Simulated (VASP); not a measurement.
# LaB6: B into a neighbouring B vacancy, part 2 of 2

How hard is this move in LaB6: B into a neighbouring B vacancy? Both ends are relaxed first, then a band of images between them. The start is a cell from a database of measured crystal structures.

VASP 6.6.1; PBE; plane waves and PAW (La, B).

So far. Step 3 (Relax the start): The run ended after 13 ionic steps, 0.198 eV below its first step, once the forces on the free atoms met EDIFFG = -0.05. Step 4 (Relax the end): The run ended after 15 ionic steps, 0.275 eV below its first step, once the forces on the free atoms met EDIFFG = -0.05.

**5. Nudged elastic band**

Images on a straight line between the ends relax across the path, while springs keep them spaced along it.

Contents of INCAR:

```
SYSTEM = La4B23
PREC = Normal
ENCUT = 320
EDIFF = 1E-05
NELM = 120
ISMEAR = 1
SIGMA = 0.15
LREAL = Auto
ALGO = Fast
GGA = PE
NBANDS = 75
LASPH = .TRUE.
LWAVE = .FALSE.
LCHARG = .FALSE.
IMAGES = 5
SPRING = -5
IBRION = 3
POTIM = 0.15
NSW = 60
EDIFFG = -0.05
ISYM = 0
ISIF = 0
SMASS = 1
```

Contents of POSCAR:

```
La4B23
1.0
   -4.1541656221      4.1541656221      4.1541656221
    4.1541656221     -4.1541656221      4.1541656221
    4.1541656221      4.1541656221     -4.1541656221
La B
4 23
Direct
    0.0018131043      0.0020266393      0.0008722979
    0.5012015947      0.5012516087      0.9992692945
    0.5013760104      0.0009326963      0.4995484686
    0.0018115216      0.5012037641      0.5000060628
    0.1499427775      0.1494981822      0.4999843086
    0.1486950044      0.6479086643      0.9998059631
    0.6479220991      0.1481272069      0.9996167757
    0.3545649324      0.3544590429      0.5001754697
    0.8472542866      0.8475592162      0.4988107548
    0.8490722465      0.3488188806      0.9993029074
    0.3494934167      0.8495274795      0.0003400811
    0.6514024009      0.5022177971      0.6494889991
    0.1474420140      0.9978675498      0.6491122470
    0.1497485268      0.4978419610      0.1511218613
    0.6488458902      0.9995052436      0.1491000298
    0.5012234119      0.6507799373      0.6495479225
    0.9977253852      0.1474600817      0.6486313712
    0.9994602424      0.6483001547      0.1489456805
    0.4981715608      0.1500669673      0.1518665928
    0.3525425102      0.5019113832      0.3510240797
    0.8487151977      0.9981409594      0.3493439242
    0.8472943129      0.4983498017      0.8482328021
    0.3490862980      0.9991472345      0.8506156590
    0.5024436306      0.3534405182      0.3512984283
    0.9981584952      0.8480869250      0.3495507249
    0.9987362276      0.3490208671      0.8495946025
    0.4979005286      0.8467911658      0.8483929222
```

Contents of KPOINTS:

```
Automatic mesh
0
Gamma
3 3 3
0 0 0
```

Contents of 00/POSCAR:

```
La4B23
1.0
   -4.1541656221      4.1541656221      4.1541656221
    4.1541656221     -4.1541656221      4.1541656221
    4.1541656221      4.1541656221     -4.1541656221
La B
4 23
Direct
    0.0018131043      0.0020266393      0.0008722979
    0.5012015947      0.5012516087      0.9992692945
    0.5013760104      0.0009326963      0.4995484686
    0.0018115216      0.5012037641      0.5000060628
    0.1499427775      0.1494981822      0.4999843086
    0.1486950044      0.6479086643      0.9998059631
    0.6479220991      0.1481272069      0.9996167757
    0.3545649324      0.3544590429      0.5001754697
    0.8472542866      0.8475592162      0.4988107548
    0.8490722465      0.3488188806      0.9993029074
    0.3494934167      0.8495274795      0.0003400811
    0.6514024009      0.5022177971      0.6494889991
    0.1474420140      0.9978675498      0.6491122470
    0.1497485268      0.4978419610      0.1511218613
    0.6488458902      0.9995052436      0.1491000298
    0.5012234119      0.6507799373      0.6495479225
    0.9977253852      0.1474600817      0.6486313712
    0.9994602424      0.6483001547      0.1489456805
    0.4981715608      0.1500669673      0.1518665928
    0.3525425102      0.5019113832      0.3510240797
    0.8487151977      0.9981409594      0.3493439242
    0.8472943129      0.4983498017      0.8482328021
    0.3490862980      0.9991472345      0.8506156590
    0.5024436306      0.3534405182      0.3512984283
    0.9981584952      0.8480869250      0.3495507249
    0.9987362276      0.3490208671      0.8495946025
    0.4979005286      0.8467911658      0.8483929222
```

Contents of 01/POSCAR:

```
La4B23
1.0
   -4.1541656221      4.1541656221      4.1541656221
    4.1541656221     -4.1541656221      4.1541656221
    4.1541656221      4.1541656221     -4.1541656221
La B
4 23
Direct
    0.0010682358      0.0013140895      0.0008879147
    0.5005064433      0.5006110325      0.9994572393
    0.5005803138      0.0003383054      0.4996418962
    0.0010238465      0.5005643953      0.5000168271
    0.1490459713      0.1487667908      0.5001638172
    0.1487504177      0.6481807831      0.9998854756
    0.6480719570      0.1483697193      0.9997207716
    0.3536443326      0.3537183318      0.5003006332
    0.8143656848      0.8148017651      0.4989112366
    0.8492120244      0.3491093426      0.9994462934
    0.3496558752      0.8497048179      0.0003845599
    0.6511938716      0.5020275611      0.6495663871
    0.1471336216      0.9976501697      0.6491473035
    0.1495260915      0.4981666909      0.1509014805
    0.6493548222      0.9997187207      0.1495760317
    0.5011021896      0.6507902259      0.6496194537
    0.9975248765      0.1471711420      0.6488417149
    0.9995524094      0.6489483981      0.1493943802
    0.4982712064      0.1498841862      0.1514851584
    0.3521227794      0.5016987838      0.3509240436
    0.8485582300      0.9980470011      0.3496544069
    0.8477870186      0.4986098623      0.8486072164
    0.3489862153      0.9993430438      0.8503068446
    0.5019062218      0.3529562346      0.3511190994
    0.9979115700      0.8480735094      0.3498090083
    0.9989824601      0.3490243711      0.8494791177
    0.4981817646      0.8474140590      0.8488150525
```

Contents of 02/POSCAR:

```
La4B23
1.0
   -4.1541656221      4.1541656221      4.1541656221
    4.1541656221     -4.1541656221      4.1541656221
    4.1541656221      4.1541656221     -4.1541656221
La B
4 23
Direct
    0.0003233674      0.0006015397      0.0009035316
    0.4998112919      0.4999704564      0.9996451841
    0.4997846172     -0.0002560856      0.4997353238
    0.0002361714      0.4999250265      0.5000275913
    0.1481491650      0.1480353994      0.5003433258
    0.1488058309      0.6484529019      0.9999649882
    0.6482218149      0.1486122316      0.9998247674
    0.3527237327      0.3529776206      0.5004257967
    0.7814770830      0.7820443140      0.4990117184
    0.8493518022      0.3493998046      0.9995896794
    0.3498183336      0.8498821564      0.0004290387
    0.6509853424      0.5018373250      0.6496437750
    0.1468252291      0.9974327897      0.6491823599
    0.1493036562      0.4984914207      0.1506810997
    0.6498637542      0.9999321978      0.1500520335
    0.5009809673      0.6508005145      0.6496909849
    0.9973243678      0.1468822023      0.6490520586
    0.9996445765      0.6495966415      0.1498430800
    0.4983708519      0.1497014051      0.1511037239
    0.3517030486      0.5014861844      0.3508240076
    0.8484012624      0.9979530427      0.3499648896
    0.8482797243      0.4988699229      0.8489816307
    0.3488861327      0.9995388530      0.8499980302
    0.5013688131      0.3524719509      0.3509397706
    0.9976646447      0.8480600937      0.3500672917
    0.9992286925      0.3490278752      0.8493636330
    0.4984630005      0.8480369522      0.8492371827
```

Contents of 03/POSCAR:

```
La4B23
1.0
   -4.1541656221      4.1541656221      4.1541656221
    4.1541656221     -4.1541656221      4.1541656221
    4.1541656221      4.1541656221     -4.1541656221
La B
4 23
Direct
   -0.0004215011     -0.0001110102      0.0009191484
    0.4991161406      0.4993298802      0.9998331290
    0.4989889206     -0.0008504765      0.4998287514
   -0.0005515037      0.4992856577      0.5000383556
    0.1472523588      0.1473040080      0.5005228344
    0.1488612442      0.6487250206      1.0000445007
    0.6483716728      0.1488547440      0.9999287632
    0.3518031329      0.3522369095      0.5005509602
    0.7485884812      0.7492868629      0.4991122002
    0.8494915800      0.3496902667      0.9997330654
    0.3499807920      0.8500594948      0.0004735174
    0.6507768131      0.5016470890      0.6497211630
    0.1465168367      0.9972154096      0.6492174164
    0.1490812209      0.4988161506      0.1504607190
    0.6503726862      1.0001456750      0.1505280354
    0.5008597450      0.6508108031      0.6497625160
    0.9971238590      0.1465932626      0.6492624024
    0.9997367436      0.6502448850      0.1502917797
    0.4984704975      0.1495186240      0.1507222895
    0.3512833178      0.5012735850      0.3507239716
    0.8482442947      0.9978590844      0.3502753724
    0.8487724300      0.4991299836      0.8493560449
    0.3487860500      0.9997346623      0.8496892158
    0.5008314043      0.3519876672      0.3507604417
    0.9974177194      0.8480466780      0.3503255750
    0.9994749250      0.3490313792      0.8492481482
    0.4987442364      0.8486598454      0.8496593130
```

Contents of 04/POSCAR:

```
La4B23
1.0
   -4.1541656221      4.1541656221      4.1541656221
    4.1541656221     -4.1541656221      4.1541656221
    4.1541656221      4.1541656221     -4.1541656221
La B
4 23
Direct
   -0.0011663695     -0.0008235600      0.0009347652
    0.4984209892      0.4986893041      1.0000210738
    0.4981932241     -0.0014448674      0.4999221790
   -0.0013391788      0.4986462889      0.5000491199
    0.1463555526      0.1465726166      0.5007023429
    0.1489166575      0.6489971394      1.0001240132
    0.6485215308      0.1490972564      1.0000327591
    0.3508825331      0.3514961984      0.5006761237
    0.7156998795      0.7165294118      0.4992126819
    0.8496313579      0.3499807287      0.9998764515
    0.3501432505      0.8502368332      0.0005179962
    0.6505682838      0.5014568530      0.6497985510
    0.1462084443      0.9969980295      0.6492524729
    0.1488587856      0.4991408805      0.1502403382
    0.6508816181      1.0003591521      0.1510040373
    0.5007385228      0.6508210917      0.6498340472
    0.9969233503      0.1463043229      0.6494727461
    0.9998289106      0.6508931284      0.1507404794
    0.4985701430      0.1493358430      0.1503408551
    0.3508635871      0.5010609857      0.3506239355
    0.8480873270      0.9977651261      0.3505858551
    0.8492651358      0.4993900442      0.8497304592
    0.3486859673      0.9999304716      0.8493804014
    0.5002939955      0.3515033836      0.3505811128
    0.9971707942      0.8480332624      0.3505838584
    0.9997211575      0.3490348832      0.8491326634
    0.4990254724      0.8492827385      0.8500814433
```

Contents of 05/POSCAR:

```
La4B23
1.0
   -4.1541656221      4.1541656221      4.1541656221
    4.1541656221     -4.1541656221      4.1541656221
    4.1541656221      4.1541656221     -4.1541656221
La B
4 23
Direct
   -0.0019112380     -0.0015361098      0.0009503821
    0.4977258378      0.4980487280      1.0002090186
    0.4973975275     -0.0020392584      0.5000156066
   -0.0021268539      0.4980069201      0.5000598841
    0.1454587463      0.1458412252      0.5008818515
    0.1489720707      0.6492692582      1.0002035258
    0.6486713887      0.1493397687      1.0001367550
    0.3499619332      0.3507554872      0.5008012872
    0.6828112777      0.6837719607      0.4993131637
    0.8497711358      0.3502711907      1.0000198375
    0.3503057089      0.8504141717      0.0005624750
    0.6503597546      0.5012666169      0.6498759389
    0.1459000518      0.9967806495      0.6492875293
    0.1486363503      0.4994656103      0.1500199574
    0.6513905501      1.0005726292      0.1514800391
    0.5006173005      0.6508313803      0.6499055784
    0.9967228416      0.1460153832      0.6496830898
    0.9999210776      0.6515413718      0.1511891792
    0.4986697886      0.1491530619      0.1499594206
    0.3504438563      0.5008483863      0.3505238994
    0.8479303594      0.9976711677      0.3508963378
    0.8497578415      0.4996501048      0.8501048735
    0.3485858847      1.0001262808      0.8490715870
    0.4997565868      0.3510191000      0.3504017840
    0.9969238690      0.8480198468      0.3508421418
    0.9999673899      0.3490383873      0.8490171787
    0.4993067084      0.8499056317      0.8505035735
```

Contents of 06/POSCAR:

```
La4B23
1.0
   -4.1541656221      4.1541656221      4.1541656221
    4.1541656221     -4.1541656221      4.1541656221
    4.1541656221      4.1541656221     -4.1541656221
La B
4 23
Direct
   -0.0026561064     -0.0022486596      0.0009659989
    0.4970306864      0.4974081518      1.0003969634
    0.4966018309     -0.0026336493      0.5001090342
   -0.0029145290      0.4973675513      0.5000706484
    0.1445619401      0.1451098338      0.5010613601
    0.1490274840      0.6495413770      1.0002830383
    0.6488212466      0.1495822811      1.0002407508
    0.3490413334      0.3500147761      0.5009264507
    0.6499226759      0.6510145096      0.4994136455
    0.8499109136      0.3505616527      1.0001632235
    0.3504681674      0.8505915101      0.0006069538
    0.6501512253      0.5010763809      0.6499533269
    0.1455916594      0.9965632694      0.6493225858
    0.1484139150      0.4997903402      0.1497995766
    0.6518994821      1.0007861063      0.1519560410
    0.5004960782      0.6508416689      0.6499771096
    0.9965223329      0.1457264435      0.6498934335
    1.0000132447      0.6521896152      0.1516378789
    0.4987694341      0.1489702808      0.1495779862
    0.3500241255      0.5006357869      0.3504238634
    0.8477733917      0.9975772094      0.3512068205
    0.8502505472      0.4999101654      0.8504792878
    0.3484858020      1.0003220901      0.8487627726
    0.4992191780      0.3505348163      0.3502224551
    0.9966769437      0.8480064311      0.3511004252
    1.0002136224      0.3490418913      0.8489016939
    0.4995879443      0.8505285249      0.8509257038
```

The projector-augmented-wave data sets are La and B (PBE family, release 64).

Started as:

```sh
mpirun -np 5 vasp_std
```

The job ended after 62 min (5 MPI ranks of AMD EPYC 9R14 (Zen 4), shared host; peak memory 1.2 GiB).

The band used up its steps before its forces met the threshold, so no barrier is taken from it.

**6. Outcome**

* result: none

What this shows: The session ends without its result: «nudged elastic band» used up its steps.

**Converging the band**

The elastic band in step 5 stopped after 60 ionic steps without meeting its force threshold of 0.05 eV/Å, because NSW = 60 allowed no more. The sign is a missing line: its log doesn't end with «reached required accuracy». So its path isn't yet the one of least energy.

The first run and the new tries:

| run | outcome | wall time |
| --- | --- | --- |
| first run | not converged after 60 ionic steps | 62 min |
| more ionic steps | converged after 164 ionic steps | 49 min |

The first run was on 5 MPI ranks of AMD EPYC 9R14 (Zen 4), shared host. The rerun used another build of VASP 6.6.1, on 30 MPI ranks of AMD EPYC (Zen 4) in a virtual machine, shared host. The input that worked differs from the first in these lines:

```diff
-NSW = 60
+NSW = 300
+KPAR = 6
```

KPAR shares the k points among the ranks. Started by `mpirun -np 30 vasp_std`, it ends with:

```text
RMM:   2    -0.185819844573E+03   -0.32773E-04   -0.41189E-04  2640   0.150E-01    0.739E-03
RMM:   3    -0.185819860429E+03   -0.15857E-04   -0.17141E-04  2346   0.494E-02    0.564E-03
RMM:   4    -0.185819863484E+03   -0.30542E-05   -0.33390E-05  1538   0.357E-02
 164 F= -.18581986E+03 E0= -.18581958E+03  d E =0.169788E-04
damped:  g(F)=  0.103E-02 g(S)=  0.000E+00 dE (1.order)=-0.208E-02
 reached required accuracy - stopping structural energy minimisation
```

The images between the ends now lie at -0.001, +0.608, +1.495, +0.589 and 0.000 eV from the start, where the unfinished band had 0.000, +0.503, +1.495, +0.443 and +0.001 eV.

[Lines on the potential files, build, host, timing and source positions are cut from VASP's logs without a mark.]

[Logs are printed without paths, hosts, clocks, repeated set-up lines and the standing remarks that a program may print on its own settings, such as how far it seeks lower states.]

[Hosts, paths, dates, database ids (printed as entryN), source tags and the programs' standing remarks are cut or masked in the printed files.]

[Runs that stopped without an error message from VASP are left out.]
